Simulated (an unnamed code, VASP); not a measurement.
## B5C2 in VASP and in the unnamed code

```xyz
7
Lattice="0.0000 3.3806 3.3806 3.3806 0.0000 3.3806 3.3806 3.3806 0.0000" Properties=species:S:1:pos:R:3 pbc="T T T"
B     1.0496    1.0496    1.0496
B     2.3310    2.3310    1.0496
B     2.3310    1.0496    2.3310
B     1.0496    2.3310    2.3310
B     3.3806    3.3806    3.3806
C     1.6903    1.6903    1.6903
C     5.0709    5.0709    5.0709
```

Alike in both runs: task relaxation of cell and atoms; functional PBE; k mesh 4 × 4 × 4; occupations gaussian, width 0.2 eV; no spin polarisation.

|  | VASP | unnamed code |
| --- | --- | --- |
| version | VASP 6.6.1 | unnamed code |
| potentials or method | VASP PAW PBE potentials, release 64 (B, C) | scalar-relativistic, plane waves, PAW |
| plane-wave cutoff (eV) | 600 | 420 |
| valence electrons in the cell | 23 | 23 |

The unnamed code gave:

| Quantity | Value |
| --- | --- |
| gap on the k mesh at the Fermi level, each at its own relaxed structure (eV) | none |
| relaxed volume (Å³/atom) | 7.87 |
| relaxed length of the cell vector where the two differ most in proportion (Å) | 4.271 |

Task: What did VASP give for the same quantities?

Result: gap on the k mesh at the Fermi level, each at its own relaxed structure (eV): none; relaxed volume (Å³/atom): 7.85; relaxed length of the cell vector where the two differ most in proportion (Å): 4.267.

A gap of «none» marks a metal or a gap that the smearing closes.

The k mesh is coarse, so the values compare programs but aren't converged. Noted on VASP's run: the volume moved by over 15 %; the highest band isn't always empty, so the run may have too few bands.

How long it took:

|  | VASP | unnamed code |
| --- | --- | --- |
| wall time | not given | 5.4 s |
| run on | 1 core | 1 thread |
| processor | Intel Xeon 8481C | Intel Xeon 6975P-C (Granite Rapids) |
| launch command | `mpirun -np 1 vasp_std > vasp.out` | `dft run input.yaml --threads 1 --pin off --max-ram 2560MiB --backend cpu --events-out ev --progress --plain --runs-dir out` |

Each run was timed once on a shared host, so it is rough. The unnamed code's time covers its whole relaxation, of 7 steps. The unnamed code was a development build.

Refining the calculation:

There is a warning in the output of the VASP run above:

```
Your highest band is occupied at some k-points! Unless you are
performing a calculation for an insulator or semiconductor, without
unoccupied bands, you have included TOO FEW BANDS!! Please increase
the parameter NBANDS in file INCAR to ensure that the highest band
is unoccupied at all k-points. It is always recommended to include
a few unoccupied bands to accelerate the convergence of
molecular-dynamics runs (even for insulators or semiconductors),
since the presence of unoccupied bands improves wavefunction
prediction and helps to suppress 'band-crossings'.
```

With 15 bands the highest one wasn't always empty. A run without an empty band can't tell whether further states should be occupied, and if they should, its results are off.

So the calculation was run again with this line in the INCAR, and nothing else changed:

```
NBANDS = 21
```

The warning no longer appears.

|  | first run | second run |
| --- | --- | --- |
| relaxed volume per atom (Å³) | 7.85 | 7.85 |
| relaxed length of the first cell vector (Å) | 4.267 | 4.267 |

Here the values hardly move, which could only be known by checking.

Both runs used VASP 6.6.1, the later one in a build with local bug fixes.
